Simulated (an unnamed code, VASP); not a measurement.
# RePt (Pt-Re stack, (100) layers) in two plane-wave programs, part 2 of 2

One calculation is typed for both programs; each brings its own data sets. How far apart do they land? The cell is taken from a series of runs on this material, whose earlier steps may have relaxed, scaled, displaced or heated it; both programs get it as it stands. Other levels of theory on this material are compared in a session of their own.

VASP 6.6.1 and the unnamed code.

So far: Set-up; the unnamed code: zone-centre phonons, LDA.

**3. VASP: zone-centre phonons, LDA**

Level of this step: LDA; plane waves and PAW (Pt, Re) (VASP).

The same cell, functional (in two slightly different forms), mesh and smearing now go to VASP, with its own data sets.

Lines of VASP's logs that name or quote its potential files are left out.

File INCAR:

```
SYSTEM = RePt
PREC = Accurate
ENCUT = 600
EDIFF = 1E-08
NELM = 120
ISMEAR = 1
SIGMA = 0.2
LREAL = .FALSE.
ALGO = Normal
GGA = CA
NBANDS = 14
LASPH = .TRUE.
LORBIT = 11
LWAVE = .FALSE.
LCHARG = .FALSE.
ISIF = 2
LDIPOL = .TRUE.
IDIPOL = 3
DIPOL = 0.5 0.5 0.234
LVHAR = .TRUE.
IBRION = 8
GGA_COMPAT = .FALSE.
NELMDL = -8
KPAR = 2
```

File POSCAR:

```
RePt
1.0
    2.6168710602      0.0000000000      0.0000000000
    0.0000000000      2.6168710602      0.0000000000
    0.0000000000      0.0000000000     27.6888403229
Pt Re
1 1
Direct
    0.0000000000      0.0000000000      0.1998201224
    0.5000000000      0.5000000000      0.2676758019
```

File KPOINTS:

```
Automatic mesh
0
Gamma
6 6 1
0 0 0
```

Potentials, in the order of the species: Pt and Re (LDA family, release 64).

Launch:

```bash
$ mpirun -np 2 vasp_std
```

Numbers of over 12 decimals in the logs are rounded to 6 here.

The log of the run:

```text
[banner, memory and clock lines left out]
running    2 mpi-ranks, on    1 nodes
 distrk:  each k-point on    1 cores,    2 groups
 distr:  one band on    1 cores,    1 groups

 POSCAR found type information on POSCAR PtRe
 POSCAR found :  2 types and       2 ions
 LDA part: xc-table for (Slater(with rela. corr.)+CA(PZ))
 , standard interpolation
 POSCAR, INCAR and KPOINTS ok, starting setup
 FFT: planning ... GRIDC
 FFT: planning ... GRID_SOFT
 FFT: planning ... GRID
 WAVECAR not read
 entering main loop
       N       E                     dE             d eps       ncg     rms          rms(c)
DAV:   1     0.139800399511E+03    0.13980E+03   -0.55240E+03   280   0.953E+02
DAV:   2    -0.656274834832E+01   -0.14636E+03   -0.13377E+03   540   0.321E+02
DAV:   3    -0.188943661670E+02   -0.12332E+02   -0.11681E+02   418   0.768E+01
DAV:   4    -0.196519353963E+02   -0.75757E+00   -0.69508E+00   400   0.181E+01
DAV:   5    -0.196733977432E+02   -0.21462E-01   -0.21056E-01   414   0.321E+00
DAV:   6    -0.196745823828E+02   -0.11846E-02   -0.11494E-02   422   0.858E-01
DAV:   7    -0.196746021182E+02   -0.19735E-04   -0.19735E-04   416   0.788E-02
DAV:   8    -0.196746035294E+02   -0.14112E-05   -0.14114E-05   422   0.173E-02    0.291E+01
DAV:   9    -0.187529036027E+02    0.92170E+00   -0.18897E+00   362   0.128E+01    0.133E+01
DAV:  10    -0.201736071947E+02   -0.14207E+01   -0.64224E+00   448   0.396E+01    0.878E+00
DAV:  11    -0.186353733286E+02    0.15382E+01   -0.64762E+00   436   0.407E+01    0.339E+00
DAV:  12    -0.185171962873E+02    0.11818E+00   -0.30529E-01   420   0.613E+00    0.967E-01
DAV:  13    -0.184945876664E+02    0.22609E-01   -0.40728E-02   450   0.305E+00    0.385E-01
DAV:  14    -0.184913183335E+02    0.32693E-02   -0.77441E-03   454   0.134E+00    0.162E-01
[...]
DAV:  26    -0.184910580790E+02   -0.13701E-06   -0.45449E-09   292   0.828E-04    0.205E-04
DAV:  27    -0.184910583806E+02   -0.30162E-06   -0.62946E-09   244   0.602E-04    0.390E-04
DAV:  28    -0.184910585359E+02   -0.15527E-06   -0.29841E-09   280   0.101E-03    0.131E-04
DAV:  29    -0.184910585803E+02   -0.44400E-07   -0.40110E-10   266   0.449E-04    0.190E-04
DAV:  30    -0.184910586779E+02   -0.97655E-07   -0.10883E-09   218   0.257E-04    0.123E-04
DAV:  31    -0.184910587110E+02   -0.33106E-07   -0.22569E-10   290   0.257E-04    0.339E-05
DAV:  32    -0.184910587286E+02   -0.17559E-07   -0.38182E-11   230   0.129E-04    0.728E-05
DAV:  33    -0.184910587343E+02   -0.57260E-08    0.36163E-11   218   0.174E-04
   1 F= -.18491059E+02 E0= -.18494090E+02  d E =0.909315E-02
 Linear response reoptimize wavefunctions to high precision
DAV:   1    -0.184910587392E+02   -0.48381E-08    0.47494E-11   254   0.112E-04
DAV:   2    -0.184910587392E+02   -0.17280E-10    0.10070E-10   254   0.632E-05
 Linear response DOF=           4
 Linear response progress:
  Degree of freedom:   1/  4
       N       E                     dE             d eps       ncg     rms          rms(c)
RMM:   1    -0.233670860414E+00   -0.23367E+00   -0.24606E-01   977   0.384E+00
RMM:   2    -0.229803672735E+00    0.38672E-02   -0.34277E-03   740   0.864E-01    0.141E-01
RMM:   3    -0.229352259751E+00    0.45141E-03   -0.52127E-04   835   0.166E-01    0.833E-02
RMM:   4    -0.229124173368E+00    0.22809E-03   -0.72034E-04   839   0.157E-01    0.189E-02
RMM:   5    -0.229123962083E+00    0.21128E-06   -0.14434E-05   870   0.335E-02    0.122E-02
RMM:   6    -0.229111803789E+00    0.12158E-04   -0.15076E-05   835   0.231E-02    0.108E-02
RMM:   7    -0.229099945103E+00    0.11859E-04    0.38786E-07   792   0.135E-02    0.123E-03
RMM:   8    -0.229095672760E+00    0.42723E-05   -0.15314E-07   904   0.318E-03    0.374E-04
RMM:   9    -0.229093822435E+00    0.18503E-05   -0.12627E-07   887   0.660E-04    0.171E-04
RMM:  10    -0.229093243702E+00    0.57873E-06    0.45841E-08   862   0.206E-04    0.533E-05
RMM:  11    -0.229093154088E+00    0.89613E-07   -0.16647E-08   860   0.875E-05    0.193E-05
RMM:  12    -0.229093171049E+00   -0.16961E-07   -0.65337E-09   919   0.287E-05    0.609E-06
RMM:  13    -0.229093178275E+00   -0.72253E-08   -0.60887E-09   900   0.129E-05    0.185E-06
 first order change of Fermi-energy  -0.11116E-02
 force on displaced ion       1 direction 1 :  -6.159   0.000  -0.001
 Linear response progress:
  Degree of freedom:   2/  4
       N       E                     dE             d eps       ncg     rms          rms(c)
RMM:   1    -0.251273169242E+00   -0.25127E+00    0.27824E-01   346   0.275E+01
RMM:   2    -0.339293886639E+00   -0.88021E-01   -0.16664E-01   507   0.426E+00    0.804E-01
RMM:   3    -0.403222667891E+00   -0.63929E-01   -0.14790E-01   502   0.278E+00    0.175E+00
RMM:   4    -0.304411768715E+00    0.98811E-01   -0.37044E-02   434   0.197E+00    0.272E-01
RMM:   5    -0.306396695316E+00   -0.19849E-02   -0.53758E-03   546   0.431E-01    0.306E-01
RMM:   6    -0.307631713362E+00   -0.12350E-02   -0.13226E-03   528   0.269E-01    0.883E-02
RMM:   7    -0.307330575641E+00    0.30114E-03   -0.83400E-05   524   0.701E-02    0.244E-02
RMM:   8    -0.307338638333E+00   -0.80627E-05   -0.39223E-05   561   0.389E-02    0.690E-03
RMM:   9    -0.307386330230E+00   -0.47692E-04   -0.28509E-06   510   0.107E-02    0.470E-03
RMM:  10    -0.307584045913E+00   -0.19772E-03   -0.16279E-05   567   0.137E-02    0.197E-03
RMM:  11    -0.307617555059E+00   -0.33509E-04   -0.40474E-06   540   0.506E-03    0.118E-03
RMM:  12    -0.307638311845E+00   -0.20757E-04   -0.24521E-06   537   0.342E-03    0.708E-04
RMM:  13    -0.307638307277E+00    0.45677E-08   -0.15529E-06   577   0.242E-03    0.603E-04
RMM:  14    -0.307631841760E+00    0.64655E-05   -0.21817E-07   533   0.110E-03    0.224E-04
[...]
RMM:  18    -0.307616888710E+00   -0.34394E-07   -0.29426E-08   581   0.109E-04    0.191E-05
RMM:  19    -0.307617187270E+00   -0.29856E-06   -0.36000E-08   554   0.583E-05    0.143E-05
RMM:  20    -0.307617761512E+00   -0.57424E-06   -0.43015E-08   584   0.292E-05    0.122E-05
RMM:  21    -0.307618649299E+00   -0.88779E-06   -0.35515E-08   552   0.280E-05    0.503E-06
RMM:  22    -0.307619111357E+00   -0.46206E-06   -0.24253E-08   571   0.152E-05    0.191E-06
RMM:  23    -0.307619241230E+00   -0.12987E-06    0.63704E-09   539   0.790E-06    0.108E-06
RMM:  24    -0.307619273693E+00   -0.32463E-07    0.10940E-08   525   0.706E-06    0.229E-07
RMM:  25    -0.307619264449E+00    0.92445E-08    0.12800E-08   354   0.510E-06    0.208E-07
 first order change of Fermi-energy   0.73338E+00
 force on displaced ion       1 direction 3 :   0.000   0.000 -16.627
 Linear response progress:
  Degree of freedom:   3/  4
       N       E                     dE             d eps       ncg     rms          rms(c)
RMM:   1    -0.102127354546E+00   -0.10213E+00    0.98517E-02   496   0.191E+01
RMM:   2    -0.147575460796E+00   -0.45448E-01   -0.54335E-02   773   0.182E+00    0.134E-01
RMM:   3    -0.147164287965E+00    0.41117E-03   -0.23534E-03   795   0.352E-01    0.903E-02
RMM:   4    -0.146583207591E+00    0.58108E-03   -0.72364E-04   767   0.198E-01    0.141E-02
RMM:   5    -0.146621826623E+00   -0.38619E-04   -0.27986E-05   820   0.457E-02    0.971E-03
RMM:   6    -0.146637186895E+00   -0.15360E-04   -0.44244E-07   792   0.178E-02    0.919E-03
RMM:   7    -0.146653037346E+00   -0.15850E-04   -0.33889E-06   779   0.137E-02    0.121E-03
RMM:   8    -0.146652013206E+00    0.10241E-05   -0.22848E-06   903   0.360E-03    0.656E-04
RMM:   9    -0.146651593533E+00    0.41967E-06    0.19216E-07   856   0.114E-03    0.232E-04
RMM:  10    -0.146651638566E+00   -0.45033E-07   -0.18069E-07   854   0.430E-04    0.877E-05
RMM:  11    -0.146651647341E+00   -0.87748E-08   -0.83575E-10   865   0.145E-04    0.268E-05
 first order change of Fermi-energy  -0.89175E-03
 force on displaced ion       2 direction 1 :  -6.150   0.000   0.000
 Linear response progress:
  Degree of freedom:   4/  4
       N       E                     dE             d eps       ncg     rms          rms(c)
RMM:   1    -0.169876270768E+00   -0.16988E+00    0.11332E-01   319   0.245E+01
RMM:   2    -0.228063580797E+00   -0.58187E-01   -0.48511E-02   453   0.288E+00    0.669E-01
RMM:   3    -0.286309248034E+00   -0.58246E-01   -0.12427E-01   507   0.260E+00    0.184E+00
RMM:   4    -0.208001161949E+00    0.78308E-01   -0.18263E-02   448   0.147E+00    0.533E-01
RMM:   5    -0.204483442753E+00    0.35177E-02   -0.93412E-03   503   0.637E-01    0.105E-01
RMM:   6    -0.204858209118E+00   -0.37477E-03   -0.55901E-04   541   0.145E-01    0.657E-02
RMM:   7    -0.205131578298E+00   -0.27337E-03   -0.32357E-05   480   0.657E-02    0.275E-02
RMM:   8    -0.205192867286E+00   -0.61289E-04   -0.69734E-06   524   0.199E-02    0.161E-02
RMM:   9    -0.205237393656E+00   -0.44526E-04   -0.53943E-06   524   0.144E-02    0.271E-03
RMM:  10    -0.205261237065E+00   -0.23843E-04   -0.13650E-06   532   0.448E-03    0.167E-03
RMM:  11    -0.205299902334E+00   -0.38665E-04   -0.36335E-06   577   0.495E-03    0.118E-03
RMM:  12    -0.205312119894E+00   -0.12218E-04   -0.72834E-07   563   0.195E-03    0.524E-04
RMM:  13    -0.205311093779E+00    0.10261E-05   -0.68092E-07   564   0.182E-03    0.262E-04
RMM:  14    -0.205308670978E+00    0.24228E-05   -0.44663E-08   545   0.667E-04    0.209E-04
[...]
RMM:  19    -0.205296575049E+00   -0.36623E-07   -0.21422E-10   581   0.380E-05    0.743E-06
RMM:  20    -0.205296766756E+00   -0.19171E-06    0.10625E-10   544   0.307E-05    0.667E-06
RMM:  21    -0.205297071957E+00   -0.30520E-06   -0.42830E-10   552   0.168E-05    0.592E-06
RMM:  22    -0.205297377312E+00   -0.30536E-06   -0.12565E-12   533   0.146E-05    0.719E-06
RMM:  23    -0.205297472523E+00   -0.95211E-07    0.94779E-11   523   0.101E-05    0.234E-06
RMM:  24    -0.205297493887E+00   -0.21365E-07   -0.18801E-10   563   0.887E-06    0.160E-06
RMM:  25    -0.205297510995E+00   -0.17107E-07    0.22349E-12   512   0.747E-06    0.560E-07
RMM:  26    -0.205297511736E+00   -0.74119E-09   -0.46668E-11   375   0.682E-06    0.144E-07
 first order change of Fermi-energy  -0.51098E-01
 force on displaced ion       2 direction 3 :   0.000   0.000  -9.952
 Linear response finished
```

OUTCAR, selected parts (step 3):

```text
ion  position               nearest neighbor table
   1  0.000  0.000  0.200-   2 2.64   2 2.64   2 2.64   2 2.64
   2  0.500  0.500  0.268-   1 2.64   1 2.64   1 2.64   1 2.64

  LATTYP: Found a simple tetragonal cell.
 ALAT       =     2.6168710602
 C/A-ratio  =    10.5808959196

 Subroutine GETGRP returns: Found  8 space group operations
 (whereof  8 operations were pure point group operations)

The static configuration has the point symmetry C_4v.

 Found     10 irreducible k-points:

   k-points           NKPTS =     10   k-points in BZ     NKDIM =     10   number of bands    NBANDS=     14

   dimension x,y,z NGX =    24 NGY =   24 NGZ =  224
   dimension x,y,z NGXF=    48 NGYF=   48 NGZF=  448

   ENCUT  =  600.0 eV  44.10 Ry    6.64 a.u.   5.23  5.23 55.30*2*pi/ulx,y,z

   NELECT =      17.0000    total number of electrons

 k-points in reciprocal lattice and weights: Automatic mesh
   0.00000000  0.00000000  0.00000000       0.028
   0.16666667  0.00000000  0.00000000       0.111
   0.33333333  0.00000000  0.00000000       0.111
   0.50000000  0.00000000  0.00000000       0.056
   0.16666667  0.16666667  0.00000000       0.111
   0.33333333  0.16666667  0.00000000       0.222
   0.50000000  0.16666667  0.00000000       0.111
   0.33333333  0.33333333  0.00000000       0.111
   0.50000000  0.33333333  0.00000000       0.111
   0.50000000  0.50000000  0.00000000       0.028

 dipolmoment           0.000000      0.000000     -0.003550 electrons x Angstroem

 average (electrostatic) potential at core
       1 -77.5879       2 -51.1927

  Total       -0.2541323     -0.2541323     -0.0304307      0.0000000      0.0000000     -0.0000000
  in kB       -2.1473409     -2.1473409     -0.2571304      0.0000000      0.0000000     -0.0000000
  external PRESSURE =      -1.5172708 kB  Pullay stress =       0.0000000 kB

  energy-cutoff  :      600.00
  volume of cell :      189.61
      direct lattice vectors                 reciprocal lattice vectors
     2.616871060  0.000000000  0.000000000     0.382135756  0.000000000  0.000000000
     0.000000000  2.616871060  0.000000000     0.000000000  0.382135756  0.000000000
     0.000000000  0.000000000 27.688840323     0.000000000  0.000000000  0.036115633

 POSITION                                       TOTAL-FORCE (eV/Angst)
 -----------------------------------------------------------------------------------
      0.00000      0.00000      5.53279         0.000000      0.000000      0.011757
      1.30844      1.30844      7.41163         0.000000     -0.000000     -0.011757
 -----------------------------------------------------------------------------------
    total drift:                               -0.000000      0.000000      0.000338

 Eigenvectors and eigenvalues of the dynamical matrix
 ----------------------------------------------------

   1 f  =    5.867245 THz    36.864985 2PiTHz  195.710212 cm-1    24.264963 meV
             X         Y         Z           dx          dy          dz
      0.000000  0.000000  5.532787     0.000000    0.000000    0.781732
      1.308436  1.308436  7.411633     0.000000    0.000000   -0.623615

   2 f  =    3.973367 THz    24.965400 2PiTHz  132.537250 cm-1    16.432517 meV
             X         Y         Z           dx          dy          dz
      0.000000  0.000000  5.532787    -0.699099    0.000000    0.000000
      1.308436  1.308436  7.411633     0.715025    0.000000    0.000000

   3 f  =    3.973367 THz    24.965400 2PiTHz  132.537250 cm-1    16.432517 meV
             X         Y         Z           dx          dy          dz
      0.000000  0.000000  5.532787     0.000000    0.699099    0.000000
      1.308436  1.308436  7.411633     0.000000   -0.715025    0.000000

   4 f/i=    0.001489 THz     0.009354 2PiTHz    0.049659 cm-1     0.006157 meV
             X         Y         Z           dx          dy          dz
      0.000000  0.000000  5.532787     0.715025    0.000000    0.000000
      1.308436  1.308436  7.411633     0.699099    0.000000    0.000000

   5 f/i=    0.001489 THz     0.009354 2PiTHz    0.049659 cm-1     0.006157 meV
             X         Y         Z           dx          dy          dz
      0.000000  0.000000  5.532787     0.000000   -0.715025    0.000000
      1.308436  1.308436  7.411633     0.000000   -0.699099    0.000000

   6 f/i=    0.729363 THz     4.582725 2PiTHz   24.328940 cm-1     3.016403 meV
             X         Y         Z           dx          dy          dz
      0.000000  0.000000  5.532787     0.000000    0.000000   -0.623615
      1.308436  1.308436  7.411633     0.000000    0.000000   -0.781732

 ELASTIC MODULI CONTR FROM IONIC RELAXATION (kBar)
 Direction    XX          YY          ZZ          XY          YZ          ZX
 --------------------------------------------------------------------------------
 XX        -522.9104   -522.9104   -645.3246      0.0000      0.0000      0.0000
 YY        -522.9104   -522.9104   -645.3246      0.0000      0.0000      0.0000
 ZZ        -645.3246   -645.3246   -796.3962      0.0000      0.0000      0.0000
 XY           0.0000      0.0000      0.0000      0.0000      0.0000      0.0000
 YZ           0.0000      0.0000      0.0000      0.0000   -129.2470     -0.0000
 ZX           0.0000      0.0000      0.0000      0.0000     -0.0000   -167.1512
 --------------------------------------------------------------------------------

 vacuum level on the upper side and lower side of the slab         2.447         2.540
```

Energies printed during the response cycles are not total energies of the cell.

**4. Comparison**

Known differences besides the potentials themselves: the two LDA forms differ slightly; the unnamed code cuts the interaction across the vacuum, VASP repeats the sheet with a dipole correction (LDIPOL); VASP's run holds the zone centre alone; the data sets hold 33 valence electrons in the unnamed code (on its PAW soft_1 files) and 17 in VASP; the cutoff is 420 eV in the unnamed code and 600 eV in VASP; VASP's log shows a relativistic correction to its local exchange, the unnamed code's none. Total energies have different zeros and are not compared.

The two programs side by side:

```csv
quantity,unnamed code,VASP,difference
frequency 1 of the sorted lists (cm⁻¹),0.0,-24.3,+24.3
```

That frequency is where the two lists differ most. Here are all the zone-centre modes by rising frequency (cm⁻¹; imaginary ones negative). Three are rigid translations and should lie at zero:

```csv
program,modes
unnamed code,"0.0, 0.0, 0.0, 132.3, 132.3, 189.4"
VASP,"-24.3, 0.0, 0.0, 132.5, 132.5, 195.7"
```

Not compared: the zone-centre modes one by one (VASP has an acoustic mode far from zero). Where the cell holds vacuum, a pressure given here is an average over it and none of the material.

**5. What came out**

| Property | Result |
| --- | --- |
| difference in frequency 1 of the sorted lists (zone-centre phonons, LDA) | 24 cm⁻¹ |

The difference in frequency 1 of the sorted lists is 24 cm⁻¹ (zone-centre phonons, LDA). The data sets hold unlike numbers of valence electrons (33 in the unnamed code and 17 in VASP), so part of the differences may come from the potentials. What causes the difference of the zone-centre phonons, LDA pair stays open here. 5 further pairs of this series are not shown here. How closely two codes agree says nothing of how well the functional describes the real material.

**A fault in the set-up: the dipole correction in a response run**

The input of VASP's phonon run in step 3 combines linear response (IBRION = 8) with the dipole correction (LDIPOL). VASP doesn't warn of that, but in this version the combination can spoil the modes that move atoms along the normal. The modes show it: a free slab can be moved in any direction at no cost, so three of them must be zero, yet only two lie within 10 cm⁻¹ of zero.

The rerun leaves the dipole correction out. Changes to INCAR:

```diff
-LDIPOL = .TRUE.
-IDIPOL = 3
-DIPOL = 0.5 0.5 0.234
-LVHAR = .TRUE.
```

The runs of the test:

| run | LDIPOL |
| --- | --- |
| first run | on |
| rerun | off |
| finite displacements | on |

The modes in cm⁻¹, with imaginary ones negative and each column sorted, so that a row need not be the same vibration throughout:

| no. | first run | rerun | finite displacements | unnamed code, unchanged |
| --- | --- | --- | --- | --- |
| 1 | -24.3 | 0.0 | 0.0 | 0.0 |
| 2 | 0.0 | 0.0 | 0.0 | 0.0 |
| 3 | 0.0 | 0.0 | 0.0 | 0.0 |
| 4 | 132.5 | 132.5 | 132.5 | 132.3 |
| 5 | 132.5 | 132.5 | 132.5 | 132.3 |
| 6 | 195.7 | 190.4 | 190.3 | 189.4 |

Finite displacements (IBRION = 6) are an independent check, and do work with the dipole correction. Row by row, the rerun and that check differ by at most 0.2 cm⁻¹. The first run was on 2 MPI ranks of Intel Xeon Platinum 8488C (Sapphire Rapids), shared host. The new runs used another build of VASP 6.6.1, on 2 MPI ranks of AMD EPYC (Zen 4) in a virtual machine, shared host.

Row by row, the first run and the rerun differ most at no. 1 (-24.3 against 0.0 cm⁻¹) and no. 6 (195.7 against 190.4 cm⁻¹). Row by row, the rerun and the unnamed code differ by at most 1.0 cm⁻¹. These values supersede the first ones. Other numbers and conclusions above still rest on the first settings, and may be off too.

[Lines on the potential files, build, host, timing and source positions are cut from VASP's logs without a mark.]

[Logs are printed without paths, hosts, clocks, repeated set-up lines and the standing remarks that a program may print on its own settings, such as how far it seeks lower states.]

[Hosts, paths, dates, database ids (printed as entryN), source tags and the programs' standing remarks are cut or masked in the printed files.]

[VASP runs that did not converge can be left out without a line of their own.]
